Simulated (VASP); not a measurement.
# Si: relaxation of the atoms with PBE

The system is Si, a slab with vacuum.

```xyz
5
Lattice="2.7375 0.0000 0.0000 -1.3688 2.3707 0.0000 0.0000 0.0000 24.9407" Properties=species:S:1:pos:R:3 pbc="T T T"
Si    2.0531    0.3951    8.0000
Si   -0.6844    1.9756   10.2352
Si    0.6844    1.1854   12.4703
Si    2.0531    0.3951   14.7055
Si   -0.6844    1.9756   16.9407
```

| Quantity | Value |
| --- | --- |
| Program | VASP 6.6.1 |
| Task | relaxation of the atoms |
| Functional | PBE |
| Potentials or basis | VASP PAW PBE potentials, release 64 (Si) |
| Cutoff | 520 eV |
| k mesh | 14 × 14 × 1 |
| Occupations | fermi-dirac, width 0.05 eV |
| Spin | no spin polarisation |
| Dipole correction | yes |
| Further INCAR settings | ALGO = Normal; EDIFF = 1e-07; IBRION = 2; EDIFFG = -0.01; NSW = 60 |

The energy gained by relaxing is 7.5 meV/atom and the ionic steps are 12.

Forces in eV/Å, atoms in the order of the input:
```
Si   0.000  0.000 -0.001
Si   0.000  0.000 -0.002
Si   0.000  0.000  0.000
Si   0.000  0.000  0.002
Si   0.000  0.000  0.001
```

The path:
| step | energy change (eV) | largest force (eV/Å) | pressure (GPa) |
| --- | --- | --- | --- |
| 1 | 0.0000 | 0.2249 | -0.89 |
| 2 | -0.0061 | 0.1811 | -0.79 |
| 3 | -0.0134 | 0.0642 | -0.54 |
| 4 | -0.0135 | 0.0762 | -0.50 |
| 5 | -0.0148 | 0.0776 | -0.47 |
| 6 | -0.0190 | 0.0777 | -0.36 |
| 7 | -0.0281 | 0.0774 | -0.16 |
| 8 | -0.0371 | 0.0270 | 0.25 |
| 9 | -0.0372 | 0.0183 | 0.20 |
| 10 | -0.0372 | 0.0175 | 0.21 |
| 11 | -0.0370 | 0.0372 | 0.30 |
| 12 | -0.0373 | 0.0022 | 0.24 |

Final structure:
```cif
data_structure
_symmetry_space_group_name_H-M 'P 1'
_symmetry_Int_Tables_number 1
_cell_length_a 2.7375
_cell_length_b 2.7375
_cell_length_c 24.9407
_cell_angle_alpha 90.000
_cell_angle_beta 90.000
_cell_angle_gamma 120.000
_cell_volume 161.86
loop_
_atom_site_label
_atom_site_type_symbol
_atom_site_fract_x
_atom_site_fract_y
_atom_site_fract_z
_atom_site_occupancy
Si1 Si 0.83333 0.16667 0.32740 1
Si2 Si 0.16667 0.83333 0.41307 1
Si3 Si 0.50000 0.50000 0.50000 1
Si4 Si 0.83333 0.16667 0.58693 1
Si5 Si 0.16667 0.83333 0.67260 1
```

Levels at points of the mesh, in eV from the Fermi level:
| k point | band 6 | band 7 | band 8 | band 9 | band 10 | band 11 | band 12 | band 13 | band 14 |
| --- | --- | --- | --- | --- | --- | --- | --- | --- | --- |
| (0.00, 0.00, 0.00) | -5.68 | -2.88 | 0.11 | 2.67 | 3.93 | 4.31 | 5.54 | 5.78 | 7.97 |
| (0.50, 0.00, 0.00) | -5.86 | -4.32 | -4.15 | -2.25 | -2.03 | 0.16 | 0.62 | 2.60 | 3.11 |

Wall time 4.8 min on 1 thread of Intel(R) Xeon(R) Platinum 8488C (Sapphire Rapids), on a shared host, peak memory 0.27 GiB.

Caveat: the bands computed are all filled at some k points, so no gap is given.

A second look at the settings:

The output of the VASP run above holds a warning:

```
Your highest band is occupied at some k-points! Unless you are
performing a calculation for an insulator or semiconductor, without
unoccupied bands, you have included TOO FEW BANDS!! Please increase
the parameter NBANDS in file INCAR to ensure that the highest band
is unoccupied at all k-points. It is always recommended to include
a few unoccupied bands to accelerate the convergence of
molecular-dynamics runs (even for insulators or semiconductors),
since the presence of unoccupied bands improves wavefunction
prediction and helps to suppress 'band-crossings'.
```

With 14 bands the highest one wasn't always empty. A run without an empty band can't tell whether further states should be occupied, and if they should, its results are off.

The run was repeated with this line in the INCAR, and nothing else changed:

```
NBANDS = 20
```

The warning no longer appears.

|  | first run | second run |
| --- | --- | --- |
| pressure (GPa) | 0.24 | 0.24 |

Here the values hardly move, which could only be known by checking.

Both runs used VASP 6.6.1, the later one in a build with local bug fixes. The second took 8.1 min on one core of an Intel Xeon Platinum 8259CL, on a shared host.

The run was launched with:

```sh
cat potpaw_PBE.64/Si/POTCAR > POTCAR
mpirun -np 1 vasp_std > vasp.out
```
